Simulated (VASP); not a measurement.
Write the native input for VASP 6.6.1 that does the following.

```
Task                   : relaxation of cell and atoms
Functional             : PBE
Potentials or basis    : VASP PAW PBE potentials, release 64 (Ge_d, Sb, Te)
Cutoff                 : 520 eV
k mesh                 : 4 × 4 × 10
Occupations            : gaussian, width 0.1 eV
Spin                   : no spin polarisation
Further INCAR settings : ALGO = Normal; EDIFF = 1e-07; IBRION = 2; POTIM = 0.3; EDIFFG = -0.005; NSW = 60; ISIF = 3
```

The structure of GeSb2Te4 lies in POSCAR:

```
GeSb2Te4                                
1.0
    8.2773589021      0.0000000000      0.0000000000
   -0.0000000000      8.2773589021     -0.0000000000
    0.0000000000      0.0000000000      3.1658224696
  Ge              Sb              Te            
     1     2     4
Direct
     0.0000000000000000    0.0000000000000000    0.0000000000000000
     0.0000000000000000    0.5000000000000000    0.5000000000000000
     0.5000000000000000    0.0000000000000000    0.5000000000000000
     0.7451471800561360    0.7451471800561360    0.0000000000000000
     0.2548528199438639    0.2548528199438639    0.0000000000000000
     0.7451471800561360    0.2548528199438639    0.0000000000000000
     0.2548528199438639    0.7451471800561360    0.0000000000000000
```

The cell was built by a generator and needn't be a form met in nature.

One way to write it, as run:

INCAR

```
PREC = Accurate
ENCUT = 520
EDIFF = 1E-7
ISMEAR = 0
SIGMA = 0.1
LREAL = False
LASPH = True
NELM = 120
ALGO = Normal
ISIF = 3
LWAVE = False
LCHARG = False
GGA = PE
IBRION = 2
NSW = 60
EDIFFG = -0.005
POTIM = 0.3
KPAR = 4
```

KPOINTS

```
Automatic mesh
0
Gamma
  4 4 10
```

Potentials or basis: VASP PAW PBE potentials, release 64 (Ge_d, Sb, Te).

Run with:

```console
$ cat potpaw_PBE.64/Ge_d/POTCAR potpaw_PBE.64/Sb/POTCAR potpaw_PBE.64/Te/POTCAR > POTCAR
$ mpirun -np 4 vasp_std > vasp.out
```

Results of the run:

| Item | Value |
| --- | --- |
| Relaxed volume | 30.98 Å³/atom |
| Relaxed cell | a = 8.278 Å, b = 8.278 Å, c = 3.165 Å, α = 90.00°, β = 90.00°, γ = 90.00° |
| Space group after relaxing (to 0.05 Å) | P4/mmm (No. 123) |
| Energy gained by relaxing | 0.0 meV/atom |
| Ionic steps | 2 |
| Pressure after relaxing | 0.0 GPa |
| Band gap on the k mesh | none (metal or under the smearing width) |

Wall time 58 s on 4 MPI ranks on Intel(R) Xeon(R) 6975P-C (Granite Rapids), on a shared host, peak memory 0.47 GiB a rank.

A second look at the settings:

The output of the VASP run above holds a warning:

```
Your highest band is occupied at some k-points! Unless you are
performing a calculation for an insulator or semiconductor, without
unoccupied bands, you have included TOO FEW BANDS!! Please increase
the parameter NBANDS in file INCAR to ensure that the highest band
is unoccupied at all k-points. It is always recommended to include
a few unoccupied bands to accelerate the convergence of
molecular-dynamics runs (even for insulators or semiconductors),
since the presence of unoccupied bands improves wavefunction
prediction and helps to suppress 'band-crossings'.
```

With 28 bands the highest one wasn't always empty. A run without an empty band can't tell whether further states should be occupied, and if they should, its results are off.

So the calculation was run again with this line in the INCAR, and nothing else changed:

```
NBANDS = 40
```

The warning no longer appears.

|  | first run | second run |
| --- | --- | --- |
| relaxed volume per atom (Å³) | 30.98 | 30.98 |
| relaxed length of the first cell vector (Å) | 8.278 | 8.278 |
| relaxed length of the third cell vector (Å) | 3.165 | 3.165 |

Here the values hardly move, which could only be known by checking.

Both runs used VASP 6.6.1, the later one in a build with local bug fixes. The second took 6.3 min on one core of an Intel Xeon Platinum 8259CL, on a shared host.
